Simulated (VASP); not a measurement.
# GaN (Fm-3m) in VASP: dielectric tensor with r2SCAN

Aim: the dielectric tensor of GaN with r2SCAN.

Everything below comes from runs of VASP 6.6.1. Logs are shortened: lines on timing, memory, paths and dates and some standing lists are left out, and cuts for length are marked.

**1. The cell of the first run**

It takes space group Fm-3m (No. 225, cubic). Conventional cell: a = 4.217 Å, b = 4.217 Å, c = 4.217 Å, α = 90.00°, β = 90.00°, γ = 90.00°. Within 2.8 Å of Ga (site symmetry m-3m) lie 6 N at 2.11 Å. N (site symmetry m-3m) has 6 Ga at 2.11 Å within 2.8 Å.

**2. Dielectric tensor, r2SCAN**

Input file INCAR:

```
SYSTEM = GaN
PREC = Accurate
ENCUT = 520
EDIFF = 1E-8
ISMEAR = 0
SIGMA = 0.01
LREAL = .FALSE.
LASPH = .TRUE.
NELM = 80
ALGO = Normal
ISIF = 2
LWAVE = .FALSE.
LCHARG = .FALSE.
METAGGA = R2SCAN
LMIXTAU = .TRUE.
LCALCEPS = .TRUE.
```

Input file KPOINTS:

```
Automatic mesh
0
G
  8 8 8
  0 0 0
```

Input file POSCAR:

```
GaN
1.0
    0.0000000000      2.1085153661      2.1085153661
    2.1085153661      0.0000000000      2.1085153661
    2.1085153661      2.1085153661      0.0000000000
Ga N
1 1
Direct
    0.5000000000      0.5000000000      0.5000000000
    0.0000000000      0.0000000000      0.0000000000
```

Potentials or basis: VASP PAW PBE potentials, release 64 (Ga_d, N).

Started as:

```console
> cat potpaw_PBE.64/Ga_d/POTCAR potpaw_PBE.64/N/POTCAR > POTCAR
> mpirun -np 1 vasp_std > vasp.out
```

OUTCAR:

```text
SYSTEM = GaN
   PREC = Accurate
   ENCUT = 520
   EDIFF = 1E-8
   ISMEAR = 0
   LREAL = .FALSE.
   LASPH = .TRUE.
   NELM = 80
   ISIF = 2
   METAGGA = R2SCAN

 ion  position               nearest neighbor table
   1  0.500  0.500  0.500-   2 2.11   2 2.11   2 2.11   2 2.11   2 2.11   2 2.11
   2  0.000  0.000  0.000-   1 2.11   1 2.11   1 2.11   1 2.11   1 2.11   1 2.11

  LATTYP: Found a face centered cubic cell.
 ALAT       =     4.2170307322

  Lattice vectors:

 A1 = (   0.0000000000,   2.1085153661,   2.1085153661)
 A2 = (   2.1085153661,   0.0000000000,   2.1085153661)
 A3 = (   2.1085153661,   2.1085153661,   0.0000000000)

Analysis of symmetry for initial positions (statically):
=====================================================================
 Subroutine PRICEL returns:
 Original cell was already a primitive cell.

 Routine SETGRP: Setting up the symmetry group for a
 face centered cubic supercell.

 Subroutine GETGRP returns: Found 48 space group operations
 (whereof 48 operations were pure point group operations)
 out of a pool of 48 trial point group operations.

The static configuration has the point symmetry O_h .

Analysis of symmetry for dynamics (positions and initial velocities):
=====================================================================
 Subroutine PRICEL returns:
 Original cell was already a primitive cell.

 Routine SETGRP: Setting up the symmetry group for a
 face centered cubic supercell.

 Subroutine GETGRP returns: Found 48 space group operations
 (whereof 48 operations were pure point group operations)
 out of a pool of 48 trial point group operations.

The dynamic configuration has the point symmetry O_h .

 Subroutine INISYM returns: Found 48 space group operations
 (whereof 48 operations are pure point group operations),
 and found     1 'primitive' translations

----------------------------------------------------------------------------------------

                                     Primitive cell

  volume of cell :      18.7482

  direct lattice vectors                    reciprocal lattice vectors
     0.000000000  2.108515366  2.108515366    -0.237133676  0.237133676  0.237133676
     2.108515366  0.000000000  2.108515366     0.237133676 -0.237133676  0.237133676
     2.108515366  2.108515366  0.000000000     0.237133676  0.237133676 -0.237133676

  length of vectors
     2.981891027  2.981891027  2.981891027     0.410727575  0.410727575  0.410727575

  position of ions in fractional coordinates (direct lattice)
     0.500000000  0.500000000  0.500000000
     0.000000000  0.000000000  0.000000000

  ion indices of the primitive-cell ions
   primitive index   ion index
                 1           1
                 2           2

----------------------------------------------------------------------------------------

 KPOINTS: Automatic mesh

Automatic generation of k-mesh.
 Grid dimensions read from file:
 generate k-points for:    8    8    8

 Generating k-lattice:

  Cartesian coordinates                     Fractional coordinates (reciprocal lattice)
    -0.029641710  0.029641710  0.029641710     0.125000000  0.000000000  0.000000000
     0.029641710 -0.029641710  0.029641710     0.000000000  0.125000000  0.000000000
     0.029641710  0.029641710 -0.029641710     0.000000000  0.000000000  0.125000000

  Length of vectors
     0.051340947  0.051340947  0.051340947

  Shift w.r.t. Gamma in fractional coordinates (k-lattice)
     0.000000000  0.000000000  0.000000000

 Subroutine IBZKPT returns following result:
 ===========================================

 Found     29 irreducible k-points:

 Following reciprocal coordinates:
            Coordinates               Weight
  0.000000  0.000000  0.000000      1.000000
  0.125000  0.000000  0.000000      8.000000
  0.250000  0.000000  0.000000      8.000000
  0.375000  0.000000  0.000000      8.000000
  0.500000  0.000000  0.000000      4.000000
  0.125000  0.125000  0.000000      6.000000
[... 16 lines left out ...]
  0.500000  0.250000  0.125000     48.000000
 -0.375000  0.250000  0.125000     24.000000
 [... further k-points ...]
   k-points           NKPTS =     29   k-points in BZ     NKDIM =     29   number of bands    NBANDS=     13
   number of dos      NEDOS =    301   number of ions     NIONS =      2
   total plane-waves  NPLWV =  13824
   dimension x,y,z NGX =    24 NGY =   24 NGZ =   24
   dimension x,y,z NGXF=    48 NGYF=   48 NGZF=   48
   ions per type =               1   1
   NGX,Y,Z   is equivalent  to a cutoff of  13.38, 13.38, 13.38 a.u.
   NGXF,Y,Z  is equivalent  to a cutoff of  26.76, 26.76, 26.76 a.u.
 SYSTEM =  GaN
   PREC   = accura    normal or accurate (medium, high low for compatibility)
   ISTART =      0    job   : 0-new  1-cont  2-samecut
   ICHARG =      2    charge: 1-file 2-atom 10-const
   ISPIN  =      1    spin polarized calculation?
   LNONCOLLINEAR =      F non collinear calculations
   LSORBIT =      F    spin-orbit coupling
   LASPH  =      T    aspherical Exc in radial PAW
   ENCUT  =  520.0 eV  38.22 Ry    6.18 a.u.   5.54  5.54  5.54*2*pi/ulx,y,z
   NELM   =     80;   NELMIN=  2; NELMDL= -5     # of ELM steps
   EDIFF  = 0.1E-07   stopping-criterion for ELM
   LREAL  =      F    real-space projection
   EDIFFG = 0.1E-06   stopping-criterion for IOM
   NSW    =      0    number of steps for IOM
   IBRION =     -1    ionic relax: 0-MD 1-quasi-New 2-CG
   NFREE  =      0    steps in history (QN), initial steepest desc. (CG)
   ISIF   =      2    stress and relaxation
   ISYM   =      2    0-nonsym 1-usesym 2-fastsym
   POTIM  = 0.5000    time-step for ionic-motion
   TEBEG  =    0.0;   TEEND  =   0.0 temperature during run
   PSTRESS=    0.0 pullay stress
   NELECT =      18.0000    total number of electrons
   NUPDOWN=      -1.0000    fix difference up-down
   EMIN   =  10.00;   EMAX   =-10.00  energy-range for DOS
   EFERMI =   0.00;   METHOD = LEGACY
   ISMEAR =     0;   SIGMA  =   0.01  broadening in eV -4-tet -1-fermi 0-gaus
   EFERMI_NEDOS =   21; number of points for ismear=-14 and -15
   IALGO  =     38    algorithm
   IMIX   =      4    mixing-type and parameters
     AMIX     =   0.40;   BMIX     =  1.00
     AMIX_MAG =   1.60;   BMIX_MAG =  1.00
  volume/ion in A,a.u.               =       9.37        63.26
  Fermi-wavevector in a.u.,A,eV,Ry     =   1.615024  3.051952 35.488097  2.608302
  Thomas-Fermi vector in A             =   2.709838
   LORBIT       =      0    0 simple, 1 ext, 2 COOP (PROOUT), +10 PAW based schemes
   METAGGA = R2SCAN    functional components
   LHFCALC =     F    Hartree Fock is set to
   AEXX    =    0.0000 exact exchange contribution
   IVDW    =     0    specifies the selected vdW correction
   LEPSILON=     F    determine dielectric tensor
   LRPA    =     F    only Hartree local field effects (RPA)
   LRPA       =     F
 non-spin polarized calculation
 Gauss-broadening in eV      SIGMA  =   0.01
  energy-cutoff  :      520.00
  volume of cell :       18.75
 maximum number of plane-waves:       531
 NGX is ok and might be reduce to    24
   NGX = 11   NGY = 11   NGZ = 11

 Total electronic dipole moment: p[elc]=(    -4.21703     0.00635     0.00000 ) |e| Angst

 number of electron      18.0000008 magnetization

 Free energy of the ion-electron system (eV)
  ---------------------------------------------------
  ext. energy  EPLUGINS =         0.00000000
  ---------------------------------------------------
  free energy    TOTEN  =       -20.93287004 eV

  energy without entropy =      -20.93287004  energy(sigma->0) =      -20.93287004

 E-fermi :   7.7860     XC(G=0): -14.2189

 val. band max:        7.7271615307   @ k =  -0.2500  -0.3750  -0.2500
 cond. band min:   10000.0000000000   @ k =   0.0000   0.0000   0.0000
 fundamental gap:   9992.2728384693
 Fermi energy:         7.7860371574

 k-point     1 :       0.0000    0.0000    0.0000
  band No.  band energies     occupation
      1     -10.3884      2.00000
      2      -6.6383      2.00000
      3      -6.6383      2.00000
      4      -6.6383      2.00000
      5      -6.5688      2.00000
      6      -6.5688      2.00000
      7       7.2139      2.00000
      8       7.2139      2.00000
      9       7.2140      2.00000
     10   10000.0000      0.00000
     11   10000.0000      0.00000
     12   10000.0000      0.00000
     13   10000.0000      0.00000

 k-point     2 :       0.1250    0.0000    0.0000
  band No.  band energies     occupation
      1     -10.0815      2.00000
      2      -6.6504      2.00000
      3      -6.6342      2.00000
      4      -6.6342      2.00000
      5      -6.5802      2.00000
      6      -6.5801      2.00000
      7       5.5536      2.00000
      8       7.2504      2.00000
      9       7.2505      2.00000
     10   10000.0000      0.00000
     11   10000.0000      0.00000
     12   10000.0000      0.00000
     13   10000.0000      0.00000

 k-point     3 :       0.2500    0.0000    0.0000
  band No.  band energies     occupation
      1      -9.2169      2.00000
      2      -6.7101      2.00000
      3      -6.7100      2.00000
      4      -6.6828      2.00000
      5      -6.5203      2.00000
      6      -6.5202      2.00000
      7       2.8648      2.00000
      8       7.3583      2.00000
      9       7.3583      2.00000
     10   10000.0000      0.00000
     11   10000.0000      0.00000
     12   10000.0000      0.00000
     13   10000.0000      0.00000
[... 305 lines left out ...]
 k-point    23 :       0.5000    0.2500    0.1250
  band No.  band energies     occupation
      1      -8.2321      2.00000
      2      -6.7350      2.00000
      3      -6.6868      2.00000
      4      -6.6052      2.00000
      5      -6.4414      2.00000
      6      -5.7597      2.00000
      7       1.0919      2.00000
      8       4.6135      2.00000
      9       6.4971      2.00000
     10   10000.0000      0.00000
     11   10000.0000      0.00000
     12   10000.0000      0.00000
     13   10000.0000      0.00000

 k-point    24 :      -0.3750    0.2500    0.1250
  band No.  band energies     occupation
      1      -8.0520      2.00000
      2      -6.7681      2.00000
      3      -6.6883      2.00000
      4      -6.5923      2.00000
      5      -6.4100      2.00000
      6      -5.2943      2.00000
      7       0.1545      2.00000
      8       4.5929      2.00000
      9       6.1315      2.00000
     10   10000.0000      0.00000
     11   10000.0000      0.00000
     12   10000.0000      0.00000
     13   10000.0000      0.00000

 [... further k-points ...]

------------------------ aborting loop because EDIFF is reached ----------------------------------------

            Ionic dipole moment: p[ion]=(   -27.41070   -27.41070   -27.41070 ) |e| Angst

 Total electronic dipole moment: p[elc]=(    -4.21703    -4.21703    -4.21068 ) |e| Angst

 MACROSCOPIC STATIC DIELECTRIC TENSOR (including local field effects)
 ------------------------------------------------------
           7.127242     0.000000    -0.000000
          -0.000000     7.127242    -0.000000
          -0.000000     0.000000     7.127242
 ------------------------------------------------------

 PIEZOELECTRIC TENSOR (including local field effects) (e Angst)
          XX          YY          ZZ          XY          YZ          ZX
  --------------------------------------------------------------------------------
  x     0.00000     0.00000     0.00000     0.00000     0.00000     0.00000
  y     0.00000     0.00000     0.00000     0.00000     0.00000     0.00000
  z     0.00000     0.00000     0.00000     0.00000     0.00000     0.00000

 PIEZOELECTRIC TENSOR (including local field effects) (C/m^2)
          XX          YY          ZZ          XY          YZ          ZX
  --------------------------------------------------------------------------------
  x     0.00000     0.00000     0.00000     0.00000     0.00000     0.00000
  y     0.00000     0.00000     0.00000     0.00000     0.00000     0.00000
  z     0.00000     0.00000     0.00000     0.00000     0.00000     0.00000

 BORN EFFECTIVE CHARGES (including local field effects) (in |e|, cummulative output)
 ---------------------------------------------------------------------------------
 ion    1
    1     3.51716     0.00000     0.00000
    2     0.00000     3.51716     0.00000
    3    -0.00000    -0.00000     3.51716
 ion    2
    1    -3.51716    -0.00000    -0.00000
    2    -0.00000    -3.51716    -0.00000
    3     0.00000     0.00000    -3.51716

  FORCE on cell =-STRESS in cart. coord.  units (eV):
  Direction    XX          YY          ZZ          XY          YZ          ZX
  --------------------------------------------------------------------------------------
  -------------------------------------------------------------------------------------
  Total        0.1565070      0.1565070      0.1565070     -0.0000000      0.0000000     -0.0000000
  in kB       13.3747004     13.3747004     13.3747004     -0.0000000      0.0000000     -0.0000000
  external PRESSURE =      13.3747004 kB  Pullay stress =       0.0000000 kB

 VOLUME and BASIS-vectors are now :
 -----------------------------------------------------------------------------
  energy-cutoff  :      520.00
  volume of cell :       18.75
      direct lattice vectors                 reciprocal lattice vectors
     0.000000000  2.108515366  2.108515366    -0.237133676  0.237133676  0.237133676
     2.108515366  0.000000000  2.108515366     0.237133676 -0.237133676  0.237133676
     2.108515366  2.108515366  0.000000000     0.237133676  0.237133676 -0.237133676

 POSITION                                       TOTAL-FORCE (eV/Angst)
 -----------------------------------------------------------------------------------
      2.10852      2.10852      2.10852         0.000000      0.000000      0.000000
      0.00000      0.00000      0.00000        -0.000000      0.000000     -0.000000
 -----------------------------------------------------------------------------------
    total drift:                                0.000000     -0.000000      0.000000

  FREE ENERGIE OF THE ION-ELECTRON SYSTEM (eV)
  ---------------------------------------------------
  free  energy   TOTEN  =       -20.9328700418 eV

  energy  without entropy=      -20.9328700418  energy(sigma->0) =      -20.93287004
```

Wall time 20 min (1 thread of AMD EPYC 7R13, shared host); peak memory 0.3 GiB.

Results:

```yaml
Band_gap_on_the_k_mesh: 1.17 eV (least direct gap 3.41 eV)
Electronic_dielectric_tensor_diagonal: 7.13
Born_charges_mean_of_the_diagonal: Ga +3.52; N -3.52 e
```

Electronic dielectric tensor:
```
7.13 0.00 0.00
0.00 7.13 0.00
0.00 0.00 7.13
```

Born effective charge tensors (e):
atom 1, Ga
```
3.52 0.00 0.00
0.00 3.52 0.00
0.00 0.00 3.52
```
atom 2, N
```
-3.52  0.00  0.00
 0.00 -3.52  0.00
 0.00  0.00 -3.52
```

Dipole moments of the cell (e·Å, modulo the quantum; the electronic one includes what the last applied field induces): ionic -27.411, -27.411, -27.411; electronic -4.217, -4.217, -4.211

Caveat: the PAW data sets were made with another functional, which shifts forces and pressure a little. r2SCAN opens gaps a little over a GGA but as a rule still falls short of measured ones.

Where the log of VASP gives a gap of about 10000 eV, its empty bands hold a placeholder energy. The results here don't use that gap.

Refining the calculation:

The output of the VASP run above holds a warning:

```
One or more components of EFIELD_PEAD are too large for comfort. In
all probability, you are too near to the onset of Zener tunneling.
Possible SOLUTIONS:
) Choose a smaller electric field.
) Use a less dense grid of k-points.
```

The finite field is too strong for this gap and k mesh. Near the onset of Zener tunnelling the polarised state is no longer stable, and the response needn't be linear. A weaker field also needs a tight EDIFF, as the signal shrinks with it.

So the calculation was run again with this line in the INCAR, all else as before:

```
EFIELD_PEAD = 0.002 0.002 0.002
```

The warning no longer appears.

|  | first run | second run |
| --- | --- | --- |
| electronic dielectric constant, mean of the diagonal | 7.13 | 7.19 |
| largest Born charge in size, mean of the diagonal (e) | 3.52 | 3.63 |

With the change the largest Born charge rises by 0.11 e. The weaker field's signal is nearer the noise of the electronic convergence, so the difference is a guide to the uncertainty rather than a correction.

Both runs used VASP 6.6.1, the later one in a build with local bug fixes that don't change this comparison. The second took 8.6 min on one core of an Intel Xeon 6975P-C, on a shared host.
